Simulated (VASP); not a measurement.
# MgAsIr3 (Pm-3m) in VASP: notebook

Runs on MgAsIr3. Level: PBE. Tasks: single point, relaxation of cell and atoms.

Program: VASP 6.6.1. These are calculated values, not measurements. Logs are shortened: lines on timing, memory, paths and dates and some standing lists are left out, and cuts for length are marked.

### 1 The cell of the first run

Symmetry: Pm-3m, No. 221, cubic system. The conventional cell has a = 4.562 Å, b = 4.562 Å, c = 4.562 Å, α = 90.00°, β = 90.00°, γ = 90.00°. Mg (site symmetry m-3m) has 12 Ir at 3.23 Å and 8 As at 3.95 Å within 4.2 Å. Within 3.0 Å of As (site symmetry m-3m) lie 6 Ir at 2.28 Å. Within 3.0 Å of Ir (site symmetry 4/mmm) lie 2 As at 2.28 Å.

### 2 Single point, PBE

INCAR

```
PREC     = Accurate       # precision mode
ENCUT    = 520            # plane-wave cutoff, eV
EDIFF    = 1E-6           # SCF threshold, eV
ISMEAR   = 0              # smearing method
SIGMA    = 0.1            # smearing width, eV
LREAL    = F              # projectors in reciprocal space
LASPH    = T              # aspherical terms in the spheres
NELM     = 80             # most SCF steps
ALGO     = Fast           # electronic algorithm
ISIF     = 2              # what is computed and relaxed
LWAVE    = F              # write WAVECAR
LCHARG   = T              # write CHGCAR
GGA      = PE             # functional
LELF     = T              # ELF
LVHAR    = T            
NBANDS   = 25             # bands
```

KPOINTS

```
regular mesh
0
Gamma
  4 4 4
```

POSCAR

```
MgAsIr3
1.0
    4.5618100423      0.0000000000      0.0000000000
    0.0000000000      4.5618100423      0.0000000000
    0.0000000000      0.0000000000      4.5618100423
Mg As Ir
1 1 3
Direct
    0.0000000000      0.0000000000      0.0000000000
    0.5000000000      0.5000000000      0.5000000000
    0.5000000000      0.5000000000      0.0000000000
    0.0000000000      0.5000000000      0.5000000000
    0.5000000000      0.0000000000      0.5000000000
```

Potentials or basis: VASP PAW PBE potentials, release 64 (Mg, As, Ir).

Command:

```bash
$ cat potpaw_PBE.64/Mg/POTCAR potpaw_PBE.64/As/POTCAR potpaw_PBE.64/Ir/POTCAR > POTCAR
$ mpirun -np 1 vasp_std > vasp.out
```

OUTCAR:

```text
PREC = Accurate
   ENCUT = 520
   EDIFF = 1E-6
   ISMEAR = 0
   LREAL = F
   LASPH = T
   NELM = 80
   ISIF = 2
   GGA = PE

 ion  position               nearest neighbor table
   1  0.000  0.000  0.000-   3 3.23   4 3.23   5 3.23   4 3.23   5 3.23   3 3.23   4 3.23   4 3.23
                             3 3.23   5 3.23   5 3.23   3 3.23
   2  0.500  0.500  0.500-   3 2.28   4 2.28   5 2.28   3 2.28   5 2.28   4 2.28
   3  0.500  0.500  0.000-   2 2.28   2 2.28   4 3.23   5 3.23   1 3.23   4 3.23   5 3.23   1 3.23
                             5 3.23   5 3.23   1 3.23   4 3.23   4 3.23   1 3.23
   4  0.000  0.500  0.500-   2 2.28   2 2.28   3 3.23   5 3.23   1 3.23   3 3.23   1 3.23   5 3.23
                             1 3.23   1 3.23   3 3.23   5 3.23   3 3.23   5 3.23
   5  0.500  0.000  0.500-   2 2.28   2 2.28   3 3.23   4 3.23   1 3.23   3 3.23   1 3.23   3 3.23
                             4 3.23   3 3.23   1 3.23   4 3.23   1 3.23   4 3.23

  LATTYP: Found a simple cubic cell.
 ALAT       =     4.5618100423

  Lattice vectors:

 A1 = (   4.5618100423,   0.0000000000,   0.0000000000)
 A2 = (   0.0000000000,   4.5618100423,   0.0000000000)
 A3 = (   0.0000000000,   0.0000000000,   4.5618100423)

Analysis of symmetry for initial positions (statically):
=====================================================================
 Subroutine PRICEL returns:
 Original cell was already a primitive cell.

 Routine SETGRP: Setting up the symmetry group for a
 simple cubic supercell.

 Subroutine GETGRP returns: Found 48 space group operations
 (whereof 48 operations were pure point group operations)
 out of a pool of 48 trial point group operations.

The static configuration has the point symmetry O_h .

Analysis of symmetry for dynamics (positions and initial velocities):
=====================================================================
 Subroutine PRICEL returns:
 Original cell was already a primitive cell.

 Routine SETGRP: Setting up the symmetry group for a
 simple cubic supercell.

 Subroutine GETGRP returns: Found 48 space group operations
 (whereof 48 operations were pure point group operations)
 out of a pool of 48 trial point group operations.

The dynamic configuration has the point symmetry O_h .

 Subroutine INISYM returns: Found 48 space group operations
 (whereof 48 operations are pure point group operations),
 and found     1 'primitive' translations

----------------------------------------------------------------------------------------

                                     Primitive cell

  volume of cell :      94.9318

  direct lattice vectors                    reciprocal lattice vectors
     4.561810042  0.000000000  0.000000000     0.219211232  0.000000000  0.000000000
     0.000000000  4.561810042  0.000000000     0.000000000  0.219211232  0.000000000
     0.000000000  0.000000000  4.561810042     0.000000000  0.000000000  0.219211232

  length of vectors
     4.561810042  4.561810042  4.561810042     0.219211232  0.219211232  0.219211232

  position of ions in fractional coordinates (direct lattice)
     0.000000000  0.000000000  0.000000000
     0.500000000  0.500000000  0.500000000
     0.500000000  0.500000000  0.000000000
     0.000000000  0.500000000  0.500000000
     0.500000000  0.000000000  0.500000000

  ion indices of the primitive-cell ions
   primitive index   ion index
                 1           1
                 2           2
                 3           3
                 4           4
                 5           5

----------------------------------------------------------------------------------------

 KPOINTS: regular mesh

Automatic generation of k-mesh.
 Grid dimensions read from file:
 generate k-points for:    4    4    4

 Generating k-lattice:

  Cartesian coordinates                     Fractional coordinates (reciprocal lattice)
     0.054802808  0.000000000  0.000000000     0.250000000  0.000000000  0.000000000
     0.000000000  0.054802808  0.000000000     0.000000000  0.250000000  0.000000000
     0.000000000  0.000000000  0.054802808     0.000000000  0.000000000  0.250000000

  Length of vectors
     0.054802808  0.054802808  0.054802808

  Shift w.r.t. Gamma in fractional coordinates (k-lattice)
     0.000000000  0.000000000  0.000000000

 Subroutine IBZKPT returns following result:
 ===========================================

 Found     10 irreducible k-points:

 Following reciprocal coordinates:
            Coordinates               Weight
  0.000000  0.000000  0.000000      1.000000
  0.250000  0.000000  0.000000      6.000000
  0.500000  0.000000  0.000000      3.000000
  0.250000  0.250000  0.000000     12.000000
  0.500000  0.250000  0.000000     12.000000
  0.500000  0.500000  0.000000      3.000000
  0.250000  0.250000  0.250000      8.000000
  0.500000  0.250000  0.250000     12.000000
  0.500000  0.500000  0.250000      6.000000
  0.500000  0.500000  0.500000      1.000000
   k-points           NKPTS =     10   k-points in BZ     NKDIM =     10   number of bands    NBANDS=     25
   number of dos      NEDOS =    301   number of ions     NIONS =      5
   total plane-waves  NPLWV =  46656
   dimension x,y,z NGX =    36 NGY =   36 NGZ =   36
   dimension x,y,z NGXF=    72 NGYF=   72 NGZF=   72
   ions per type =               1   1   3
   NGX,Y,Z   is equivalent  to a cutoff of  13.12, 13.12, 13.12 a.u.
   NGXF,Y,Z  is equivalent  to a cutoff of  26.24, 26.24, 26.24 a.u.
 SYSTEM =  unknown system
   PREC   = accura    normal or accurate (medium, high low for compatibility)
   ISTART =      0    job   : 0-new  1-cont  2-samecut
   ICHARG =      2    charge: 1-file 2-atom 10-const
   ISPIN  =      1    spin polarized calculation?
   LNONCOLLINEAR =      F non collinear calculations
   LSORBIT =      F    spin-orbit coupling
   LASPH  =      T    aspherical Exc in radial PAW
   ENCUT  =  520.0 eV  38.22 Ry    6.18 a.u.   8.48  8.48  8.48*2*pi/ulx,y,z
   NELM   =     80;   NELMIN=  2; NELMDL= -5     # of ELM steps
   EDIFF  = 0.1E-05   stopping-criterion for ELM
   LREAL  =      F    real-space projection
   EDIFFG = 0.1E-04   stopping-criterion for IOM
   NSW    =      0    number of steps for IOM
   IBRION =     -1    ionic relax: 0-MD 1-quasi-New 2-CG
   NFREE  =      0    steps in history (QN), initial steepest desc. (CG)
   ISIF   =      2    stress and relaxation
   ISYM   =      2    0-nonsym 1-usesym 2-fastsym
   POTIM  = 0.5000    time-step for ionic-motion
   TEBEG  =    0.0;   TEEND  =   0.0 temperature during run
   PSTRESS=    0.0 pullay stress
   NELECT =      34.0000    total number of electrons
   NUPDOWN=      -1.0000    fix difference up-down
   EMIN   =  10.00;   EMAX   =-10.00  energy-range for DOS
   EFERMI =   0.00;   METHOD = LEGACY
   ISMEAR =     0;   SIGMA  =   0.10  broadening in eV -4-tet -1-fermi 0-gaus
   EFERMI_NEDOS =   21; number of points for ismear=-14 and -15
   IALGO  =     68    algorithm
   IMIX   =      4    mixing-type and parameters
     AMIX     =   0.40;   BMIX     =  1.00
     AMIX_MAG =   1.60;   BMIX_MAG =  1.00
  volume/ion in A,a.u.               =      18.99       128.13
  Fermi-wavevector in a.u.,A,eV,Ry     =   1.162601  2.196997 18.390186  1.351641
  Thomas-Fermi vector in A             =   2.299160
   LORBIT       =      0    0 simple, 1 ext, 2 COOP (PROOUT), +10 PAW based schemes
   GGA     = PE    functional components
   LHFCALC =     F    Hartree Fock is set to
   AEXX    =    0.0000 exact exchange contribution
   IVDW    =     0    specifies the selected vdW correction
   LEPSILON=     F    determine dielectric tensor
   LRPA    =     F    only Hartree local field effects (RPA)
 non-spin polarized calculation
 RMM-DIIS sequential band-by-band and
 Gauss-broadening in eV      SIGMA  =   0.10
  energy-cutoff  :      520.00
  volume of cell :       94.93
 maximum number of plane-waves:      2562
 NGX is ok and might be reduce to    36
   NGX = 17   NGY = 17   NGZ = 17

 number of electron      34.0000007 magnetization

 Free energy of the ion-electron system (eV)
  ---------------------------------------------------
  ext. energy  EPLUGINS =         0.00000000
  ---------------------------------------------------
  free energy    TOTEN  =       -29.37596039 eV

  energy without entropy =      -29.35375031  energy(sigma->0) =      -29.36485535

 E-fermi :   5.5313     XC(G=0): -11.0665

 val. band max:        5.4929129545   @ k =   0.2500   0.2500   0.2500
 cond. band min:       5.5828621093   @ k =   0.5000   0.2500   0.2500
 fundamental gap:      0.0899491549
 Fermi energy:         5.5313479936

 k-point     1 :       0.0000    0.0000    0.0000
  band No.  band energies     occupation
      1      -9.3014      2.00000
      2      -0.2951      2.00000
      3       1.2268      2.00000
      4       1.2268      2.00000
      5       1.2268      2.00000
      6       2.0430      2.00000
[... 17 lines left out ...]
     24       9.3003      0.00000
     25       9.6635      0.00000

 k-point     2 :       0.2500    0.0000    0.0000
  band No.  band energies     occupation
      1      -8.9657      2.00000
      2      -0.7073      2.00000
      3       0.3168      2.00000
      4       0.8800      2.00000
      5       0.8800      2.00000
      6       1.3053      2.00000
[... 17 lines left out ...]
     24       9.8745      0.00000
     25      11.5372      0.00000

 k-point     3 :       0.5000    0.0000    0.0000
  band No.  band energies     occupation
      1      -8.5530      2.00000
      2      -2.1094      2.00000
      3       0.6339      2.00000
      4       0.6339      2.00000
      5       1.3439      2.00000
      6       1.3913      2.00000
[... 17 lines left out ...]
     24      10.7023      0.00000
     25      11.8922      0.00000

 k-point     4 :       0.2500    0.2500    0.0000
  band No.  band energies     occupation
      1      -8.6140      2.00000
      2      -0.9999      2.00000
      3      -0.7740      2.00000
      4       0.4178      2.00000
      5       0.7397      2.00000
      6       1.7543      2.00000
[... 17 lines left out ...]
     24      10.6653      0.00000
     25      11.4430      0.00000

 k-point     5 :       0.5000    0.2500    0.0000
  band No.  band energies     occupation
      1      -8.1735      2.00000
      2      -2.2632      2.00000
      3      -1.0437      2.00000
      4       0.1607      2.00000
      5       1.6447      2.00000
      6       1.7972      2.00000
[... 17 lines left out ...]
     24      11.1746      0.00000
     25      12.0281      0.00000

 k-point     6 :       0.5000    0.5000    0.0000
  band No.  band energies     occupation
      1      -7.6829      2.00000
      2      -2.4042      2.00000
      3      -2.4042      2.00000
      4      -0.1101      2.00000
      5       2.1841      2.00000
      6       2.3238      2.00000
[... 17 lines left out ...]
     24      11.5359      0.00000
     25      11.7772      0.00000

 k-point     7 :       0.2500    0.2500    0.2500
  band No.  band energies     occupation
      1      -8.2449      2.00000
      2      -1.2432      2.00000
      3      -1.2432      2.00000
      4      -0.7552      2.00000
      5       1.1080      2.00000
      6       2.2200      2.00000
[... 17 lines left out ...]
     24      10.6726      0.00000
     25      11.3380      0.00000

 k-point     8 :       0.5000    0.2500    0.2500
  band No.  band energies     occupation
      1      -7.7724      2.00000
      2      -2.4213      2.00000
      3      -1.4415      2.00000
      4      -1.0238      2.00000
      5       1.7178      2.00000
      6       2.2039      2.00000
[... 17 lines left out ...]
     24      11.4897      0.00000
     25      11.5399      0.00000

 k-point     9 :       0.5000    0.5000    0.2500
  band No.  band energies     occupation
      1      -7.2378      2.00000
      2      -2.5648      2.00000
      3      -2.5648      2.00000
      4      -1.3799      2.00000
      5       1.7252      2.00000
      6       2.5303      2.00000
[... 17 lines left out ...]
     24      11.3203      0.00000
     25      14.3377      0.00000

 k-point    10 :       0.5000    0.5000    0.5000
  band No.  band energies     occupation
      1      -6.6069      2.00000
      2      -2.7098      2.00000
      3      -2.7098      2.00000
      4      -2.7098      2.00000
      5       1.4777      2.00000
      6       2.7479      2.00000
[... 17 lines left out ...]
     24      14.2315      0.00000
     25      15.3794      0.00000

------------------------ aborting loop because EDIFF is reached ----------------------------------------

  FORCE on cell =-STRESS in cart. coord.  units (eV):
  Direction    XX          YY          ZZ          XY          YZ          ZX
  --------------------------------------------------------------------------------------
  -------------------------------------------------------------------------------------
  Total        0.4973723      0.4973723      0.4973723     -0.0000000      0.0000000     -0.0000000
  in kB        8.3942249      8.3942249      8.3942249     -0.0000000      0.0000000     -0.0000000
  external PRESSURE =       8.3942249 kB  Pullay stress =       0.0000000 kB

 VOLUME and BASIS-vectors are now :
 -----------------------------------------------------------------------------
  energy-cutoff  :      520.00
  volume of cell :       94.93
      direct lattice vectors                 reciprocal lattice vectors
     4.561810042  0.000000000  0.000000000     0.219211232  0.000000000  0.000000000
     0.000000000  4.561810042  0.000000000     0.000000000  0.219211232  0.000000000
     0.000000000  0.000000000  4.561810042     0.000000000  0.000000000  0.219211232

 POSITION                                       TOTAL-FORCE (eV/Angst)
 -----------------------------------------------------------------------------------
      0.00000      0.00000      0.00000         0.000000      0.000000      0.000000
      2.28091      2.28091      2.28091         0.000000      0.000000      0.000000
      2.28091      2.28091      0.00000         0.000000      0.000000      0.000000
      0.00000      2.28091      2.28091         0.000000      0.000000      0.000000
      2.28091      0.00000      2.28091         0.000000      0.000000      0.000000
 -----------------------------------------------------------------------------------
    total drift:                                0.000000      0.000000      0.000000

  FREE ENERGIE OF THE ION-ELECTRON SYSTEM (eV)
  ---------------------------------------------------
  free  energy   TOTEN  =       -29.3759603911 eV

  energy  without entropy=      -29.3537503074  energy(sigma->0) =      -29.36485535
```

Wall time 33 s (1 thread of AMD EPYC 7R43 (Zen 3), shared host); peak memory 0.18 GiB.

What came out:

| Property | Result |
| --- | --- |
| Free energy | -29.3760 eV |
| Pressure | 0.8 GPa |
| Band gap on the k mesh | zero (band 17 reaches 5.61 eV, above the bottom of band 18 at 5.29 eV) |

Levels at points of the mesh, in eV from the Fermi level:
```tsv
k point	band 15	band 16	band 17	band 18	band 19	band 20
(0.00, 0.00, 0.00)	-1.21	-0.24	-0.24	-0.24	0.25	3.08
(0.50, 0.00, 0.00)	-1.29	-0.90	-0.24	0.55	0.55	2.80
(0.50, 0.50, 0.00)	-1.23	-0.64	0.08	0.32	0.32	1.56
(0.50, 0.50, 0.50)	-0.66	-0.66	-0.13	-0.13	-0.13	1.20
```

Caveat: spin-orbit coupling is left out, which moves the levels of the heavy elements.

[end of part 1 of 2]

The «fundamental gap» in VASP's log is the distance between the sampled levels on either side of the Fermi energy, which even a metal has on a finite mesh.
